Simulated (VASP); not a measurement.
# GaAs (F-43m) in VASP: G0W0 quasiparticle levels with PBE

Aim: the G0W0 quasiparticle levels of GaAs with PBE.

All numbers are computed with VASP 6.6.1; they aren't measurements. Logs are shortened: lines on timing, memory, paths and dates and some standing lists are left out, and cuts for length are marked.

### Step 1. The cell of the first run

Symmetry: F-43m, No. 216, cubic system. The conventional cell has a = 5.666 Å, b = 5.666 Å, c = 5.666 Å, α = 90.00°, β = 90.00°, γ = 90.00°. Within 3.2 Å of Ga (site symmetry -43m) lie 4 As at 2.45 Å. As (site symmetry -43m) has 4 Ga at 2.45 Å within 3.2 Å.

### Step 2. G0W0 quasiparticle levels, PBE

Input file POSCAR:

```
GaAs
1.0
    0.0000000000      2.8330831910      2.8330831910
    2.8330831910      0.0000000000      2.8330831910
    2.8330831910      2.8330831910      0.0000000000
Ga As
1 1
Direct
    0.0000000000      0.0000000000      0.0000000000
    0.2500000000      0.2500000000      0.2500000000
```

Input file INCAR.step1:

```
SYSTEM = GaAs
  PREC = Accurate
  ENCUT = 500
  EDIFF = 1E-8
  ISMEAR = 0
  SIGMA = 0.01
  LREAL = .False.
  LASPH = .True.
  NELM = 100
  ALGO = Normal
  LWAVE = .True.
  LCHARG = .False.
  GGA = PE
```

Input file INCAR.step2:

```
SYSTEM = GaAs
  PREC = Accurate
  ENCUT = 500
  EDIFF = 1E-8
  ISMEAR = 0
  SIGMA = 0.01
  LREAL = .False.
  LASPH = .True.
  NELM = 1
  ALGO = Exact
  LWAVE = .True.
  LCHARG = .False.
  GGA = PE
  NBANDS = 69
  LOPTICS = .True.
  ISTART = 1
```

Input file INCAR.step3:

```
SYSTEM = GaAs
  PREC = Accurate
  ENCUT = 500
  EDIFF = 1E-8
  ISMEAR = 0
  SIGMA = 0.01
  LREAL = .False.
  LASPH = .True.
  ALGO = EVGW0
  LWAVE = .False.
  LCHARG = .False.
  GGA = PE
  NELMGW = 1
  NBANDS = 69
  ENCUTGW = 80.0
  NOMEGA = 48
  PRECFOCK = Fast
  ISTART = 1
  NBANDSGW = 17
```

Input file KPOINTS:

```
Automatic mesh
0
Gamma
  4 4 4
  0 0 0
```

Potentials or basis: VASP PAW PBE potentials, release 64 (Ga_d_GW, As_GW).

Command:

```
$ cat potpaw_PBE.64/Ga_d_GW/POTCAR potpaw_PBE.64/As_GW/POTCAR > POTCAR
$ cp INCAR.step1 INCAR
$ mpirun -np 1 vasp_std > vasp.out
$ cp INCAR.step2 INCAR
$ mpirun -np 1 vasp_std > vasp.out
$ cp INCAR.step3 INCAR
$ mpirun -np 1 vasp_std > vasp.out
```

OUTCAR:

```text
SYSTEM = GaAs
   PREC = Accurate
   ENCUT = 500
   EDIFF = 1E-8
   ISMEAR = 0
   LREAL = .False.
   LASPH = .True.
   GGA = PE
   NELMGW = 1
   ENCUTGW = 80.0
   PRECFOCK = Fast
   ISTART = 1

 ion  position               nearest neighbor table
   1  0.000  0.000  0.000-   2 2.45   2 2.45   2 2.45   2 2.45
   2  0.250  0.250  0.250-   1 2.45   1 2.45   1 2.45   1 2.45

  LATTYP: Found a face centered cubic cell.
 ALAT       =     5.6661663820

  Lattice vectors:

 A1 = (   0.0000000000,   2.8330831910,   2.8330831910)
 A2 = (   2.8330831910,   0.0000000000,   2.8330831910)
 A3 = (   2.8330831910,   2.8330831910,   0.0000000000)

Analysis of symmetry for initial positions (statically):
=====================================================================
 Subroutine PRICEL returns:
 Original cell was already a primitive cell.

 Routine SETGRP: Setting up the symmetry group for a
 face centered cubic supercell.

 Subroutine GETGRP returns: Found 24 space group operations
 (whereof 24 operations were pure point group operations)
 out of a pool of 48 trial point group operations.

The static configuration has the point symmetry T_d .

Analysis of symmetry for dynamics (positions and initial velocities):
=====================================================================
 Subroutine PRICEL returns:
 Original cell was already a primitive cell.

 Routine SETGRP: Setting up the symmetry group for a
 face centered cubic supercell.

 Subroutine GETGRP returns: Found 24 space group operations
 (whereof 24 operations were pure point group operations)
 out of a pool of 48 trial point group operations.

The dynamic configuration has the point symmetry T_d .

 Subroutine INISYM returns: Found 24 space group operations
 (whereof 24 operations are pure point group operations),
 and found     1 'primitive' translations

----------------------------------------------------------------------------------------

                                     Primitive cell

  volume of cell :      45.4787

  direct lattice vectors                    reciprocal lattice vectors
     0.000000000  2.833083191  2.833083191    -0.176486169  0.176486169  0.176486169
     2.833083191  0.000000000  2.833083191     0.176486169 -0.176486169  0.176486169
     2.833083191  2.833083191  0.000000000     0.176486169  0.176486169 -0.176486169

  length of vectors
     4.006584672  4.006584672  4.006584672     0.305683012  0.305683012  0.305683012

  position of ions in fractional coordinates (direct lattice)
     0.000000000  0.000000000  0.000000000
     0.250000000  0.250000000  0.250000000

  ion indices of the primitive-cell ions
   primitive index   ion index
                 1           1
                 2           2

----------------------------------------------------------------------------------------

 KPOINTS: Automatic mesh

Automatic generation of k-mesh.
 Grid dimensions read from file:
 generate k-points for:    4    4    4

 Generating k-lattice:

  Cartesian coordinates                     Fractional coordinates (reciprocal lattice)
    -0.044121542  0.044121542  0.044121542     0.250000000  0.000000000  0.000000000
     0.044121542 -0.044121542  0.044121542     0.000000000  0.250000000  0.000000000
     0.044121542  0.044121542 -0.044121542     0.000000000  0.000000000  0.250000000

  Length of vectors
     0.076420753  0.076420753  0.076420753

  Shift w.r.t. Gamma in fractional coordinates (k-lattice)
     0.000000000  0.000000000  0.000000000

 Subroutine IBZKPT returns following result:
 ===========================================

 Found      8 irreducible k-points:

 Following reciprocal coordinates:
            Coordinates               Weight
  0.000000  0.000000  0.000000      1.000000
  0.250000  0.000000  0.000000      8.000000
  0.500000  0.000000  0.000000      4.000000
  0.250000  0.250000  0.000000      6.000000
  0.500000  0.250000  0.000000     24.000000
 -0.250000  0.250000  0.000000     12.000000
  0.500000  0.500000  0.000000      3.000000
 -0.250000  0.500000  0.250000      6.000000
   k-points           NKPTS =      8   k-points in BZ     NKDIM =     64   number of bands    NBANDS=     69
   number of dos      NEDOS =    301   number of ions     NIONS =      2
   total plane-waves  NPLWV =  27000
   dimension x,y,z NGX =    30 NGY =   30 NGZ =   30
   dimension x,y,z NGXF=    60 NGYF=   60 NGZF=   60
   ions per type =               1   1
   NGX,Y,Z   is equivalent  to a cutoff of  12.45, 12.45, 12.45 a.u.
   NGXF,Y,Z  is equivalent  to a cutoff of  24.90, 24.90, 24.90 a.u.
 SYSTEM =  GaAs
   PREC   = accura    normal or accurate (medium, high low for compatibility)
   ISTART =      1    job   : 0-new  1-cont  2-samecut
   ICHARG =      0    charge: 1-file 2-atom 10-const
   ISPIN  =      1    spin polarized calculation?
   LNONCOLLINEAR =      F non collinear calculations
   LSORBIT =      F    spin-orbit coupling
   LASPH  =      T    aspherical Exc in radial PAW
   ENCUT  =  500.0 eV  36.75 Ry    6.06 a.u.   7.30  7.30  7.30*2*pi/ulx,y,z
   NELM   =     60;   NELMIN=  2; NELMDL=  0     # of ELM steps
   EDIFF  = 0.1E-07   stopping-criterion for ELM
   LREAL  =      F    real-space projection
   EDIFFG = 0.1E-06   stopping-criterion for IOM
   NSW    =      0    number of steps for IOM
   IBRION =     -1    ionic relax: 0-MD 1-quasi-New 2-CG
   NFREE  =      0    steps in history (QN), initial steepest desc. (CG)
   ISIF   =      0    stress and relaxation
   ISYM   =      3    0-nonsym 1-usesym 2-fastsym
   POTIM  = 0.5000    time-step for ionic-motion
   TEBEG  =    0.0;   TEEND  =   0.0 temperature during run
   PSTRESS=    0.0 pullay stress
   NELECT =      18.0000    total number of electrons
   NUPDOWN=      -1.0000    fix difference up-down
   EMIN   =  10.00;   EMAX   =-10.00  energy-range for DOS
   EFERMI =   0.00;   METHOD = LEGACY
   ISMEAR =     0;   SIGMA  =   0.01  broadening in eV -4-tet -1-fermi 0-gaus
   EFERMI_NEDOS =   21; number of points for ismear=-14 and -15
   IALGO  =     38    algorithm
   IMIX   =      4    mixing-type and parameters
     AMIX     =   0.40;   BMIX     =  1.00
     AMIX_MAG =   1.60;   BMIX_MAG =  1.00
  volume/ion in A,a.u.               =      22.74       153.45
  Fermi-wavevector in a.u.,A,eV,Ry     =   1.201978  2.271408 19.657016  1.444750
  Thomas-Fermi vector in A             =   2.337772
   LORBIT       =      0    0 simple, 1 ext, 2 COOP (PROOUT), +10 PAW based schemes
   GGA     = PE    functional components
   LHFCALC =     T    Hartree Fock is set to
   PRECFOCK=fast      Normal, Fast or Accurate (Low or Medium for compatibility)
   ENCUT4O =  -1.0   cutoff for four orbital integrals eV
   NKREDX  =     1    reduce k-point grid by
   NKREDY  =     1    reduce k-point grid by
   NKREDZ  =     1    reduce k-point grid by
   AEXX    =    1.0000 exact exchange contribution
   HFSCREEN=    0.0000 screening length (either q_TF or 0.3 A-1)
   HFSCREENC=   0.0000 screening length for correlation (either q_TF or 0.3 A-1)
   ENCUTFOCK=  -1.0 apply spherical cutoff to Coloumb kernel
   IVDW    =     0    specifies the selected vdW correction
   LEPSILON=     F    determine dielectric tensor
   LRPA    =     F    only Hartree local field effects (RPA)
   LRPAFORCE           =     F    calculate RPA forces
   ENCUTGW             =  80.0    cutoff for response function in eV
   ENCUTGWSOFT         =  64.0    soft cutoff for Coulomb kernel in GW response function in eV
   ENCUTLF             =  -1.0    cutoff for local field effects
   NELMGW              =     1    number of iterations in solving QP/BSE equation
   NELMHF              =     1    number of iterations in the inner HF iteration
   NKREDLFX            =     1    NKREDLFY  =   1   NKREDLFZ  =   1
 non-spin polarized calculation
 Gauss-broadening in eV      SIGMA  =   0.01
  energy-cutoff  :      500.00
  volume of cell :       45.48
 maximum number of plane-waves:      1174
 NGX is ok and might be reduce to    30
  NGX = 18; NGY = 18; NGZ = 18
   NGX = 15   NGY = 15   NGZ = 15
 maximum number of plane-waves:        80
 NGX is ok and might be reduce to    14

 QP shifts <psi_nk| G(iteration)W_0 |psi_nk>: iteration 1
 for sc-GW calculations column KS-energies equals QP-energies in previous step
 and V_xc(KS)=  KS-energies - (<T + V_ion + V_H > + <T+V_H+V_ion>^1  + <V_x>^1)

 k-point   1 :       0.0000    0.0000    0.0000
  band No.  KS-energies  QP-energies   sigma(KS)   V_xc(KS)     V^pw_x(r,r')   Z            occupation Imag(sigma)

      1     -11.0128     -13.9227     -26.0159     -21.7135     -35.0689       0.6763       2.0000       0.2972
      2     -11.0128     -13.9227     -26.0159     -21.7135     -35.0689       0.6763       2.0000       0.2972
      3     -11.0128     -13.9227     -26.0159     -21.7135     -35.0689       0.6763       2.0000       0.2972
      4     -10.9368     -13.8702     -26.1422     -21.8123     -35.1674       0.6774       2.0000       0.2658
      5     -10.9368     -13.8702     -26.1422     -21.8123     -35.1674       0.6774       2.0000       0.2658
      6      -8.8466      -9.0902     -11.5083     -11.1257     -18.0789       0.6367       2.0000       1.0002
[... 9 lines left out ...]
     16      13.8927      13.9655      -9.6924      -9.7894      -4.4837       0.7503       0.0000      -0.3412
     17      15.3359      15.2455      -7.8002      -7.6797      -2.2097       0.7504       0.0000      -0.4494

 k-point   2 :       0.2500    0.0000    0.0000
  band No.  KS-energies  QP-energies   sigma(KS)   V_xc(KS)     V^pw_x(r,r')   Z            occupation Imag(sigma)

      1     -11.0534     -13.8977     -25.7120     -21.4982     -34.7432       0.6750       2.0000       0.3123
      2     -11.0021     -13.9174     -26.0424     -21.7352     -35.0963       0.6768       2.0000       0.2957
      3     -11.0021     -13.9174     -26.0424     -21.7352     -35.0963       0.6768       2.0000       0.2957
      4     -10.9365     -13.8752     -26.1419     -21.8131     -35.1700       0.6789       2.0000       0.2660
      5     -10.9365     -13.8752     -26.1419     -21.8131     -35.1700       0.6789       2.0000       0.2660
      6      -8.1606      -8.4497     -11.9297     -11.4905     -18.2864       0.6582       2.0000       0.9546
[... 9 lines left out ...]
     16      12.8140      12.8030      -9.0548      -9.0403      -3.9638       0.7560       0.0000      -0.3039
     17      15.7054      15.7913      -8.5419      -8.6562      -2.8176       0.7508       0.0000      -0.5310

 k-point   3 :       0.5000    0.0000    0.0000
  band No.  KS-energies  QP-energies   sigma(KS)   V_xc(KS)     V^pw_x(r,r')   Z            occupation Imag(sigma)

      1     -11.0882     -13.8888     -25.5159     -21.3592     -34.5345       0.6738       2.0000       0.3222
      2     -10.9942     -13.9112     -26.0564     -21.7461     -35.1078       0.6768       2.0000       0.2938
      3     -10.9942     -13.9112     -26.0564     -21.7461     -35.1078       0.6768       2.0000       0.2938
      4     -10.9329     -13.8729     -26.1542     -21.8250     -35.1886       0.6791       2.0000       0.2675
      5     -10.9329     -13.8729     -26.1542     -21.8250     -35.1886       0.6791       2.0000       0.2675
      6      -7.0975      -7.3944     -12.5468     -12.1054     -18.5594       0.6729       2.0000       0.8393
[... 9 lines left out ...]
     16      15.6408      15.8136      -9.3422      -9.5743      -3.5353       0.7446       0.0000      -0.5593
     17      16.2375      16.6562      -9.7526     -10.3153      -3.7276       0.7441       0.0000      -0.6680

 k-point   4 :       0.2500    0.2500    0.0000
  band No.  KS-energies  QP-energies   sigma(KS)   V_xc(KS)     V^pw_x(r,r')   Z            occupation Imag(sigma)

      1     -11.0734     -13.9038     -25.6522     -21.4562     -34.6835       0.6745       2.0000       0.3157
      2     -10.9896     -13.9139     -26.0775     -21.7627     -35.1334       0.6777       2.0000       0.2941
      3     -10.9896     -13.9139     -26.0775     -21.7627     -35.1334       0.6777       2.0000       0.2941
      4     -10.9482     -13.8675     -26.0988     -21.7777     -35.1209       0.6756       2.0000       0.2675
      5     -10.9308     -13.8717     -26.1542     -21.8254     -35.1861       0.6794       2.0000       0.2658
      6      -7.9267      -8.2149     -11.9886     -11.5549     -18.2656       0.6643       2.0000       0.9385
[... 37 lines left out ...]
      2     -10.9905     -13.9115     -26.0679     -21.7527     -35.1177       0.6769       2.0000       0.2908
      3     -10.9883     -13.9124     -26.0789     -21.7654     -35.1361       0.6779       2.0000       0.2947
      4     -10.9386     -13.8688     -26.1325     -21.8061     -35.1609       0.6773       2.0000       0.2660
      5     -10.9365     -13.8701     -26.1392     -21.8116     -35.1698       0.6779       2.0000       0.2665
      6      -7.2204      -7.5119     -12.3585     -11.9254     -18.4075       0.6729       2.0000       0.8587
[... 9 lines left out ...]
     16      16.4571      16.6308      -9.0577      -9.2905      -3.1864       0.7463       0.0000      -0.6105
     17      17.0814      17.0973      -8.2546      -8.2758      -2.5699       0.7493       0.0000      -0.5621

 k-point   7 :       0.5000    0.5000    0.0000
  band No.  KS-energies  QP-energies   sigma(KS)   V_xc(KS)     V^pw_x(r,r')   Z            occupation Imag(sigma)

      1     -11.1193     -13.9058     -25.4735     -21.3303     -34.4972       0.6726       2.0000       0.3251
      2     -10.9650     -13.9077     -26.1431     -21.8165     -35.2034       0.6801       2.0000       0.2915
      3     -10.9650     -13.9077     -26.1431     -21.8165     -35.2034       0.6801       2.0000       0.2915
      4     -10.9616     -13.8731     -26.0484     -21.7377     -35.0675       0.6754       2.0000       0.2705
      5     -10.9245     -13.8700     -26.1656     -21.8384     -35.2039       0.6807       2.0000       0.2654
      6      -6.3604      -6.6084     -12.6883     -12.3267     -18.4557       0.6861       2.0000       0.7698
[... 9 lines left out ...]
     16      17.1100      17.1885      -9.7615      -9.8665      -4.0735       0.7476       0.0000      -0.6078
     17      17.1100      17.1885      -9.7615      -9.8665      -4.0735       0.7476       0.0000      -0.6078

 k-point   8 :      -0.2500    0.5000    0.2500
  band No.  KS-energies  QP-energies   sigma(KS)   V_xc(KS)     V^pw_x(r,r')   Z            occupation Imag(sigma)

      1     -11.1063     -13.8898     -25.4811     -21.3421     -34.5087       0.6725       2.0000       0.3266
      2     -10.9828     -13.9170     -26.0984     -21.7766     -35.1519       0.6789       2.0000       0.2897
      3     -10.9696     -13.8988     -26.1058     -21.7885     -35.1609       0.6785       2.0000       0.2900
      4     -10.9472     -13.8792     -26.1191     -21.7933     -35.1477       0.6778       2.0000       0.2683
      5     -10.9327     -13.8679     -26.1416     -21.8166     -35.1745       0.6787       2.0000       0.2657
      6      -6.3037      -6.5551     -12.8068     -12.4411     -18.5787       0.6873       2.0000       0.7579
[... 9 lines left out ...]
     16      17.0679      17.2011      -9.2918      -9.4699      -3.3931       0.7481       0.0000      -0.6690
     17      17.4175      17.6798      -9.6259      -9.9797      -3.5746       0.7413       0.0000      -0.6722
```

Wall time 4 min (1 thread of Intel Xeon 8259CL, shared host); peak memory 0.43 GiB.

Results:

- Band gap on the k mesh, mean-field level: 0.45 eV, direct
- Quasiparticle gap: 1.35 eV
- Least direct quasiparticle gap: 1.35 eV

Caveat: the k points lie up to 0.48 Å⁻¹ apart; screening cutoff and mesh are small and nothing is extrapolated, so the quasiparticle values aren't converged.

A closer look at the VASP input:

There is a warning in the output of the VASP run above:

```
Automatic setting of frequency mesh for GW failed. Frequency mesh
properly not suitable for determining QP energies. Consider
increasing number of kpoints.
```

The frequency grid, with NOMEGA = 48 and OMEGAMAX left to VASP, is too coarse for a Kohn–Sham gap of 0.45 eV. The warning speaks of k-points, but it appears when OMEGAMAX/NOMEGA is more than about half the Kohn–Sham gap, and a denser frequency grid ends it on the same k mesh.

The run was repeated with these lines in the INCAR, and nothing else changed:

```
NOMEGA = 144
OMEGAMAX = 30
```

The warning no longer appears. A third run, with NOMEGA = 240, tests whether that is enough.

|  | first run | second run | third run |
| --- | --- | --- | --- |
| quasiparticle gap (eV) | 1.35 | 1.35 | 1.33 |

Here the coarse grid did little harm: the three gaps lie within 0.02 eV. That could only be known by checking. The k mesh, the bands and the response cutoff are unchanged, so this says nothing about their convergence.

All runs used VASP 6.6.1, the later ones in a build with local bug fixes that don't change this comparison. The second took 86 s on one core of an Intel Xeon 6975P-C, on a shared host.
